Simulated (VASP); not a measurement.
# HfO2 (Fm-3m) in VASP: settings compared, part 2 of 2

VASP 6.6.1. Earlier steps stand in the parts before.

### 4 EvGW0 quasiparticle levels, PBE

The input, POSCAR:

```
HfO2
1.0
    0.0000000000      2.5575000000      2.5575000000
    2.5575000000      0.0000000000      2.5575000000
    2.5575000000      2.5575000000      0.0000000000
Hf O
1 2
Direct
    0.0000000000      0.0000000000      0.0000000000
    0.7500000000      0.7500000000      0.7500000000
    0.2500000000      0.2500000000      0.2500000000
```

The input, INCAR.step1:

```
SYSTEM = HfO2
  PREC = Accurate
  ENCUT = 500
  EDIFF = 1E-8
  ISMEAR = 0
  SIGMA = 0.01
  LREAL = .FALSE.
  LASPH = .TRUE.
  NELM = 80
  ALGO = Normal
  LWAVE = .TRUE.
  LCHARG = .FALSE.
  GGA = PE
  KPAR = 4
```

The input, INCAR.step2:

```
SYSTEM = HfO2
  PREC = Accurate
  ENCUT = 500
  EDIFF = 1E-8
  ISMEAR = 0
  SIGMA = 0.01
  LREAL = .FALSE.
  LASPH = .TRUE.
  NELM = 1
  ALGO = Exact
  LWAVE = .TRUE.
  LCHARG = .FALSE.
  GGA = PE
  NBANDS = 226
  LOPTICS = .TRUE.
  ISTART = 1
  KPAR = 4
```

The input, INCAR.step3:

```
SYSTEM = HfO2
  PREC = Accurate
  ENCUT = 500
  EDIFF = 1E-8
  ISMEAR = 0
  SIGMA = 0.01
  LREAL = .FALSE.
  LASPH = .TRUE.
  ALGO = EVGW0
  LWAVE = .FALSE.
  LCHARG = .FALSE.
  GGA = PE
  NELMGW = 4
  NBANDS = 226
  ENCUTGW = 200
  NOMEGA = 50
  PRECFOCK = Fast
  ISTART = 1
  NBANDSGW = 20
  KPAR = 4
```

The input, KPOINTS:

```
Automatic mesh
0
G
  4 4 4
  0 0 0
```

Potentials or basis: VASP PAW PBE potentials, release 64 (Hf_sv_GW, O_GW).

Started as:

```console
$ cat potpaw_PBE.64/Hf_sv_GW/POTCAR potpaw_PBE.64/O_GW/POTCAR > POTCAR
$ cp INCAR.step1 INCAR
$ mpirun -np 4 vasp_std > vasp.out
$ cp INCAR.step2 INCAR
$ mpirun -np 4 vasp_std > vasp.out
$ cp INCAR.step3 INCAR
$ mpirun -np 4 vasp_std > vasp.out
```

OUTCAR:

```text
SYSTEM = HfO2
   PREC = Accurate
   ENCUT = 500
   EDIFF = 1E-8
   ISMEAR = 0
   LREAL = .FALSE.
   LASPH = .TRUE.
   GGA = PE
   NELMGW = 4
   ENCUTGW = 200
   PRECFOCK = Fast
   ISTART = 1

 ion  position               nearest neighbor table
   1  0.000  0.000  0.000-   2 2.21   2 2.21   2 2.21   2 2.21   3 2.21   3 2.21   3 2.21   3 2.21

   2  0.750  0.750  0.750-   1 2.21   1 2.21   1 2.21   1 2.21
   3  0.250  0.250  0.250-   1 2.21   1 2.21   1 2.21   1 2.21

  LATTYP: Found a face centered cubic cell.
 ALAT       =     5.1150000000

  Lattice vectors:

 A1 = (   0.0000000000,   2.5575000000,   2.5575000000)
 A2 = (   2.5575000000,   0.0000000000,   2.5575000000)
 A3 = (   2.5575000000,   2.5575000000,   0.0000000000)

Analysis of symmetry for initial positions (statically):
=====================================================================
 Subroutine PRICEL returns:
 Original cell was already a primitive cell.

 Routine SETGRP: Setting up the symmetry group for a
 face centered cubic supercell.

 Subroutine GETGRP returns: Found 48 space group operations
 (whereof 48 operations were pure point group operations)
 out of a pool of 48 trial point group operations.

The static configuration has the point symmetry O_h .

Analysis of symmetry for dynamics (positions and initial velocities):
=====================================================================
 Subroutine PRICEL returns:
 Original cell was already a primitive cell.

 Routine SETGRP: Setting up the symmetry group for a
 face centered cubic supercell.

 Subroutine GETGRP returns: Found 48 space group operations
 (whereof 48 operations were pure point group operations)
 out of a pool of 48 trial point group operations.

The dynamic configuration has the point symmetry O_h .

 Subroutine INISYM returns: Found 48 space group operations
 (whereof 48 operations are pure point group operations),
 and found     1 'primitive' translations

----------------------------------------------------------------------------------------

                                     Primitive cell

  volume of cell :      33.4562

  direct lattice vectors                    reciprocal lattice vectors
     0.000000000  2.557500000  2.557500000    -0.195503421  0.195503421  0.195503421
     2.557500000  0.000000000  2.557500000     0.195503421 -0.195503421  0.195503421
     2.557500000  2.557500000  0.000000000     0.195503421  0.195503421 -0.195503421

  length of vectors
     3.616851186  3.616851186  3.616851186     0.338621859  0.338621859  0.338621859

  position of ions in fractional coordinates (direct lattice)
     0.000000000  0.000000000  0.000000000
     0.750000000  0.750000000  0.750000000
     0.250000000  0.250000000  0.250000000

  ion indices of the primitive-cell ions
   primitive index   ion index
                 1           1
                 2           2
                 3           3

----------------------------------------------------------------------------------------

 KPOINTS: Automatic mesh

Automatic generation of k-mesh.
 Grid dimensions read from file:
 generate k-points for:    4    4    4

 Generating k-lattice:

  Cartesian coordinates                     Fractional coordinates (reciprocal lattice)
    -0.048875855  0.048875855  0.048875855     0.250000000  0.000000000  0.000000000
     0.048875855 -0.048875855  0.048875855     0.000000000  0.250000000  0.000000000
     0.048875855  0.048875855 -0.048875855     0.000000000  0.000000000  0.250000000

  Length of vectors
     0.084655465  0.084655465  0.084655465

  Shift w.r.t. Gamma in fractional coordinates (k-lattice)
     0.000000000  0.000000000  0.000000000

 Subroutine IBZKPT returns following result:
 ===========================================

 Found      8 irreducible k-points:

 Following reciprocal coordinates:
            Coordinates               Weight
  0.000000  0.000000  0.000000      1.000000
  0.250000  0.000000  0.000000      8.000000
  0.500000  0.000000  0.000000      4.000000
  0.250000  0.250000  0.000000      6.000000
  0.500000  0.250000  0.000000     24.000000
 -0.250000  0.250000  0.000000     12.000000
  0.500000  0.500000  0.000000      3.000000
 -0.250000  0.500000  0.250000      6.000000
   k-points           NKPTS =      8   k-points in BZ     NKDIM =     64   number of bands    NBANDS=    226
   number of dos      NEDOS =    301   number of ions     NIONS =      3
   total plane-waves  NPLWV =  21952
   dimension x,y,z NGX =    28 NGY =   28 NGZ =   28
   dimension x,y,z NGXF=    56 NGYF=   56 NGZF=   56
   ions per type =               1   2
   NGX,Y,Z   is equivalent  to a cutoff of  12.87, 12.87, 12.87 a.u.
   NGXF,Y,Z  is equivalent  to a cutoff of  25.74, 25.74, 25.74 a.u.
 SYSTEM =  HfO2
   PREC   = accura    normal or accurate (medium, high low for compatibility)
   ISTART =      1    job   : 0-new  1-cont  2-samecut
   ICHARG =      0    charge: 1-file 2-atom 10-const
   ISPIN  =      1    spin polarized calculation?
   LNONCOLLINEAR =      F non collinear calculations
   LSORBIT =      F    spin-orbit coupling
   LASPH  =      T    aspherical Exc in radial PAW
   ENCUT  =  500.0 eV  36.75 Ry    6.06 a.u.   6.59  6.59  6.59*2*pi/ulx,y,z
   NELM   =     60;   NELMIN=  2; NELMDL=  0     # of ELM steps
   EDIFF  = 0.1E-07   stopping-criterion for ELM
   LREAL  =      F    real-space projection
   EDIFFG = 0.1E-06   stopping-criterion for IOM
   NSW    =      0    number of steps for IOM
   IBRION =     -1    ionic relax: 0-MD 1-quasi-New 2-CG
   NFREE  =      0    steps in history (QN), initial steepest desc. (CG)
   ISIF   =      0    stress and relaxation
   ISYM   =      3    0-nonsym 1-usesym 2-fastsym
   POTIM  = 0.5000    time-step for ionic-motion
   TEBEG  =    0.0;   TEEND  =   0.0 temperature during run
   PSTRESS=    0.0 pullay stress
   NELECT =      24.0000    total number of electrons
   NUPDOWN=      -1.0000    fix difference up-down
   EMIN   =  10.00;   EMAX   =-10.00  energy-range for DOS
   EFERMI =   0.00;   METHOD = LEGACY
   ISMEAR =     0;   SIGMA  =   0.01  broadening in eV -4-tet -1-fermi 0-gaus
   EFERMI_NEDOS =   21; number of points for ismear=-14 and -15
   IALGO  =     38    algorithm
   IMIX   =      4    mixing-type and parameters
     AMIX     =   0.40;   BMIX     =  1.00
     AMIX_MAG =   1.60;   BMIX_MAG =  1.00
  volume/ion in A,a.u.               =      11.15        75.26
  Fermi-wavevector in a.u.,A,eV,Ry     =   1.465502  2.769396 29.221160  2.147695
  Thomas-Fermi vector in A             =   2.581351
   LORBIT       =      0    0 simple, 1 ext, 2 COOP (PROOUT), +10 PAW based schemes
   GGA     = PE    functional components
   LHFCALC =     T    Hartree Fock is set to
   PRECFOCK=fast      Normal, Fast or Accurate (Low or Medium for compatibility)
   ENCUT4O =  -1.0   cutoff for four orbital integrals eV
   NKREDX  =     1    reduce k-point grid by
   NKREDY  =     1    reduce k-point grid by
   NKREDZ  =     1    reduce k-point grid by
   AEXX    =    1.0000 exact exchange contribution
   HFSCREEN=    0.0000 screening length (either q_TF or 0.3 A-1)
   HFSCREENC=   0.0000 screening length for correlation (either q_TF or 0.3 A-1)
   ENCUTFOCK=  -1.0 apply spherical cutoff to Coloumb kernel
   IVDW    =     0    specifies the selected vdW correction
   LEPSILON=     F    determine dielectric tensor
   LRPA    =     F    only Hartree local field effects (RPA)
   LRPAFORCE           =     F    calculate RPA forces
   ENCUTGW             = 200.0    cutoff for response function in eV
   ENCUTGWSOFT         = 160.0    soft cutoff for Coulomb kernel in GW response function in eV
   ENCUTLF             =  -1.0    cutoff for local field effects
   NELMGW              =     4    number of iterations in solving QP/BSE equation
   NELMHF              =     1    number of iterations in the inner HF iteration
   NKREDLFX            =     1    NKREDLFY  =   1   NKREDLFZ  =   1
 non-spin polarized calculation
 Gauss-broadening in eV      SIGMA  =   0.01
  energy-cutoff  :      500.00
  volume of cell :       33.46
 maximum number of plane-waves:       869
 NGX is ok and might be reduce to    28
  NGX = 16; NGY = 16; NGZ = 16
   NGX = 13   NGY = 13   NGZ = 13
 maximum number of plane-waves:       228

 QP shifts <psi_nk| G(iteration)W_0 |psi_nk>: iteration 1
 for sc-GW calculations column KS-energies equals QP-energies in previous step
 and V_xc(KS)=  KS-energies - (<T + V_ion + V_H > + <T+V_H+V_ion>^1  + <V_x>^1)

 k-point   1 :       0.0000    0.0000    0.0000
  band No.  KS-energies  QP-energies   sigma(KS)   V_xc(KS)     V^pw_x(r,r')   Z            occupation Imag(sigma)

      1     -54.6516     -55.6879     -22.3531     -20.6394     -35.0497       0.6047       2.0000       1.9517
      2     -23.0942     -25.3666     -22.2881     -19.3238     -28.0223       0.7666       2.0000       0.6337
      3     -23.0942     -25.3666     -22.2881     -19.3238     -28.0223       0.7666       2.0000       0.6337
      4     -23.0942     -25.3666     -22.2881     -19.3238     -28.0223       0.7666       2.0000       0.6337
      5     -11.9213     -13.7736     -21.1860     -18.5125     -30.3021       0.6928       2.0000       1.5055
      6      -8.9859     -10.9331     -23.3463     -20.6667     -31.9872       0.7267       2.0000       1.3089
[... 12 lines left out ...]
     19      20.6058      21.1275      -9.4391     -10.0662      -4.1958       0.8318       0.0000      -0.4596
     20      20.6058      21.1275      -9.4391     -10.0662      -4.1958       0.8318       0.0000      -0.4596
[... 730 lines left out ...]
      1     -56.5521     -56.6076     -22.6572     -33.9850     -35.0484       0.6155       2.0000       1.8085
      2     -26.2273     -26.2538     -22.0488      -4.2134     -28.1182       0.7588       2.0000       0.8203
      3     -26.2273     -26.2538     -22.0488      -4.2134     -28.1182       0.7588       2.0000       0.8203
      4     -26.1091     -26.1351     -22.1710      -3.9722     -28.0545       0.7617       2.0000       0.7289
      5     -12.5790     -12.6081     -22.4928       9.8727     -31.2276       0.7078       2.0000       1.4022
      6     -12.5790     -12.6081     -22.4928       9.8727     -31.2276       0.7078       2.0000       1.4022
[... 12 lines left out ...]
     19      20.8035      20.8043     -13.7200      34.5245      -7.8622       0.8012       0.0000      -0.5423
     20      23.3142      23.3153     -12.2273      35.5429      -6.2340       0.8018       0.0000      -0.6622
```

It took 3.8 min on 4 MPI ranks of Intel Xeon Platinum 8488C (Sapphire Rapids), shared host; peak memory 0.42 GiB.

What came out:

* Band gap on the k mesh, mean-field level: 3.72 eV, direct
* Quasiparticle gap: 5.45 eV
* Least direct quasiparticle gap: 5.45 eV

Quasiparticle gap after each update of the energies (eV): 5.12, 5.39, 5.44, 5.45

Caveat: the k mesh is coarse (spacing up to 0.53 Å⁻¹), so the values aren't converged; the cutoff is under 1.25 times the usual one of these potentials, so pressure, stress and relaxed cells hold a basis-set (Pulay) error; screening cutoff and mesh are small and nothing is extrapolated, so the quasiparticle values aren't converged; spin-orbit coupling is left out, which moves the levels of the heavy elements. A k mesh can miss the band edges.

### 5 Equation of state, LDA, 9.88 Å³/atom (a relaxed cell with its volume scaled by 0.96)

The input, INCAR:

```
ALGO = Normal
EDIFF = 1E-7
ENCUT = 520
ISIF = 2
ISMEAR = 0
LASPH = T
LCHARG = F
LREAL = F
LWAVE = F
NELM = 100
PREC = Accurate
SIGMA = 0.02
```

The input, KPOINTS:

```
k-points
0
Gamma
  8 8 8
```

The input, POSCAR:

```
HfO2                                    
1.0
   -0.0000000000      2.4563046050      2.4563046050
    2.4563046050     -0.0000000000      2.4563046050
    2.4563046050      2.4563046050      0.0000000000
  Hf              O             
     1     2
Direct
     0.0000000000000000    0.0000000000000000    0.0000000000000000
     0.7500000000000000    0.7500000000000000    0.7500000000000000
     0.2500000000000000    0.2500000000000000    0.2500000000000000
```

Potentials or basis: VASP PAW LDA potentials, release 64 (Hf_pv, O).

Started as:

```console
$ cat potpaw_LDA.64/Hf_pv/POTCAR potpaw_LDA.64/O/POTCAR > POTCAR
$ mpirun -np 1 vasp_std > vasp.out
```

Run time: 7 s. Hardware: 1 thread of Intel Xeon Platinum 8559C (Emerald Rapids), shared host; peak memory 0.14 GiB.

Results (log left out):

| Property | Result |
| --- | --- |
| Free energy | -33.0177 eV |
| Pressure | 13.3 GPa |
| Band gap on the k mesh | 3.84 eV, direct |

Caveat: spin-orbit coupling is left out, which moves the levels of the heavy elements.

### 6 Equation of state, LDA, 10.09 Å³/atom (a relaxed cell with its volume scaled by 0.98)

INCAR is that of step 5.

KPOINTS is that of step 5.

The input, POSCAR:

```
HfO2                                    
1.0
   -0.0000000000      2.4732451721      2.4732451721
    2.4732451721     -0.0000000000      2.4732451721
    2.4732451721      2.4732451721      0.0000000000
  Hf              O             
     1     2
Direct
     0.0000000000000000    0.0000000000000000    0.0000000000000000
     0.7500000000000000    0.7500000000000000    0.7500000000000000
     0.2500000000000000    0.2500000000000000    0.2500000000000000
```

Potentials or basis: VASP PAW LDA potentials, release 64 (Hf_pv, O).

Started as:

```console
$ cat potpaw_LDA.64/Hf_pv/POTCAR potpaw_LDA.64/O/POTCAR > POTCAR
$ mpirun -np 1 vasp_std > vasp.out
```

Run time: 7.7 s. Hardware: 1 thread of Intel Xeon Platinum 8559C (Emerald Rapids), shared host; peak memory 0.15 GiB.

It converged, with:

| Item | Value |
| --- | --- |
| Free energy | -33.0567 eV |
| Pressure | 6.5 GPa |
| Band gap on the k mesh | 3.79 eV, direct |

Caveat: spin-orbit coupling is left out, which moves the levels of the heavy elements.

### 7 Equation of state, LDA, 10.29 Å³/atom

INCAR is that of step 6.

KPOINTS is that of step 6.

The input, POSCAR:

```
HfO2                                    
1.0
   -0.0000000000      2.4899567951      2.4899567951
    2.4899567951     -0.0000000000      2.4899567951
    2.4899567951      2.4899567951      0.0000000000
  Hf              O             
     1     2
Direct
     0.0000000000000000    0.0000000000000000    0.0000000000000000
     0.7500000000000000    0.7500000000000000    0.7500000000000000
     0.2500000000000000    0.2500000000000000    0.2500000000000000
```

Started as:

```console
$ cat potpaw_LDA.64/Hf_pv/POTCAR potpaw_LDA.64/O/POTCAR > POTCAR
$ mpirun -np 1 vasp_std > vasp.out
```

Wall time 8 s (1 thread of Intel Xeon Platinum 8559C (Emerald Rapids), shared host); peak memory 0.14 GiB.

Results (log left out):

```
Free energy            : -33.0708 eV
Pressure               : 0.4 GPa
Band gap on the k mesh : 3.74 eV, direct
```

Caveat: spin-orbit coupling is left out, which moves the levels of the heavy elements.

### 8 Equation of state, LDA, 10.50 Å³/atom (a relaxed cell with its volume scaled by 1.02)

INCAR is that of step 7.

KPOINTS is that of step 7.

The input, POSCAR:

```
HfO2                                    
1.0
   -0.0000000000      2.5064470557      2.5064470557
    2.5064470557     -0.0000000000      2.5064470557
    2.5064470557      2.5064470557      0.0000000000
  Hf              O             
     1     2
Direct
     0.0000000000000000    0.0000000000000000    0.0000000000000000
     0.7500000000000000    0.7500000000000000    0.7500000000000000
     0.2500000000000000    0.2500000000000000    0.2500000000000000
```

Started as:

```console
$ cat potpaw_LDA.64/Hf_pv/POTCAR potpaw_LDA.64/O/POTCAR > POTCAR
$ mpirun -np 1 vasp_std > vasp.out
```

Wall time 7.9 s (1 thread of Intel Xeon Platinum 8559C (Emerald Rapids), shared host); peak memory 0.14 GiB.

The run converged. Its results:

```
Free energy            : -33.0623 eV
Pressure               : -5.1 GPa
Band gap on the k mesh : 3.68 eV, direct
```

Caveat: spin-orbit coupling is left out, which moves the levels of the heavy elements.

### 9 Equation of state, LDA, 10.70 Å³/atom (a relaxed cell with its volume scaled by 1.04)

INCAR is that of step 8.

KPOINTS is that of step 8.

The input, POSCAR:

```
HfO2                                    
1.0
   -0.0000000000      2.5227231420      2.5227231420
    2.5227231420     -0.0000000000      2.5227231420
    2.5227231420      2.5227231420      0.0000000000
  Hf              O             
     1     2
Direct
     0.0000000000000000    0.0000000000000000    0.0000000000000000
     0.7500000000000000    0.7500000000000000    0.7500000000000000
     0.2500000000000000    0.2500000000000000    0.2500000000000000
```

Potentials or basis: VASP PAW LDA potentials, release 64 (Hf_pv, O).

Started as:

```console
$ cat potpaw_LDA.64/Hf_pv/POTCAR potpaw_LDA.64/O/POTCAR > POTCAR
$ mpirun -np 1 vasp_std > vasp.out
```

Run time: 8 s. Hardware: 1 thread of Intel Xeon Platinum 8559C (Emerald Rapids), shared host; peak memory 0.15 GiB.

The run converged. Its results:

```yaml
Free_energy: -33.0337 eV
Pressure: -10.1 GPa
Band_gap_on_the_k_mesh: 3.63 eV, direct
```

Caveat: spin-orbit coupling is left out, which moves the levels of the heavy elements.

### 10 Equation of state, LDA

This run uses another cell than the first one, of 10.29 Å³/atom, 0.923 times its volume.

No new run: the results of the series are fitted here.

Results:

```
Equilibrium volume                      : 10.31 Å³/atom
Bulk modulus                            : 289 GPa
Pressure derivative of the bulk modulus : 4.2 (rough: it moves with the points fitted)
```

Energy against volume, from the lowest point:
```tsv
volume (Å³/atom)	energy (meV/atom)
9.880	17.69
10.086	4.69
10.292	0.00
10.497	2.81
10.703	12.38
```

The run has no spin-orbit coupling, so splittings on Hf are missing.

### 11 The runs side by side

| task | level | potentials or basis | cell | k mesh | cutoff (eV) | smearing | ladder | grid for exact exchange (PRECFOCK) | exchange at q = 0 | share of exact exchange | GW scheme | mesh quality | gap on the mesh (eV) | pressure (GPa) |
| --- | --- | --- | --- | --- | --- | --- | --- | --- | --- | --- | --- | --- | --- | --- |
| band structure | PBE0 | VASP PAW PBE potentials, release 64 (Hf_pv, O) | Fm-3m, 11.15 Å³/atom | 6 × 6 × 6 | 520 | gaussian 0.02 eV | gaps | Fast | truncated | - | - | not flagged | 6.01 | -13.2 |
| band structure | r2SCAN-EpsX | VASP PAW PBE potentials, release 64 (Hf_pv, O) | Fm-3m, 11.15 Å³/atom | 6 × 6 × 6 | 520 | gaussian 0.02 eV | gaps | Fast | truncated | 0.1897 | - | not flagged | 5.82 | -15.5 |
| evGW0 quasiparticle levels | PBE | VASP PAW PBE potentials, release 64 (Hf_sv_GW, O_GW) | Fm-3m, 11.15 Å³/atom | 4 × 4 × 4 | 500 | gaussian 0.01 eV | free | - | - | - | evGW0 | coarse | - | - |
| equation of state | LDA | VASP PAW LDA potentials, release 64 (Hf_pv, O) | Fm-3m, 10.29 Å³/atom | 8 × 8 × 8 | 520 | gaussian 0.02 eV | gaps | - | - | - | - | not flagged | - | - |

Alike in all rows: no spin polarisation.

Caveats: some runs use coarse meshes; spin-orbit coupling is left out, which moves the levels of the heavy elements (some runs); the PAW data sets were made with another functional, which shifts forces and pressure a little (some runs); so large a pressure means that the cell lies far from this level's equilibrium, or that cutoff or potentials fall short (some runs); the potentials were made for another functional, which shifts forces and pressure (some runs); the cutoff is under 1.25 times the usual one of these potentials, so pressure, stress and relaxed cells hold a basis-set (Pulay) error (some runs); screening cutoff and mesh are small and nothing is extrapolated, so the quasiparticle values aren't converged (some runs).

Absolute energies hang on the potentials; compare differences alone.

Refining the calculation:

There is a fault in the input of one of the VASP runs behind these results (HfO2, GW on PBE, 4×4×4 mesh). The frequency grid, with NOMEGA = 50 and OMEGAMAX left to VASP, is too coarse. By default VASP stretches the grid to reach the deepest valence level, and Hf_sv_GW holds deep semicore states, so few points are left for the transitions near the gap.

So the calculation was run again with these lines in the INCAR, and nothing else changed:

```
NOMEGA = 96
OMEGAMAX = 30
```

A third run, with NOMEGA = 192, tests whether that is enough.

|  | first run | second run | third run |
| --- | --- | --- | --- |
| quasiparticle gap (eV) | 5.45 | 5.31 | 5.30 |

The coarse grid made the gap 0.14 eV wider than the second run's. Refining further moves it by only 0.01 eV, so about 5.30 eV is the value to keep from these settings. The k mesh, the bands and the response cutoff are unchanged, so this says nothing about their convergence.

All runs used VASP 6.6.1, the later ones in a build with local bug fixes that don't change this comparison. The second took 31 min on one core of an Intel Xeon Platinum 8375C, on a shared host.
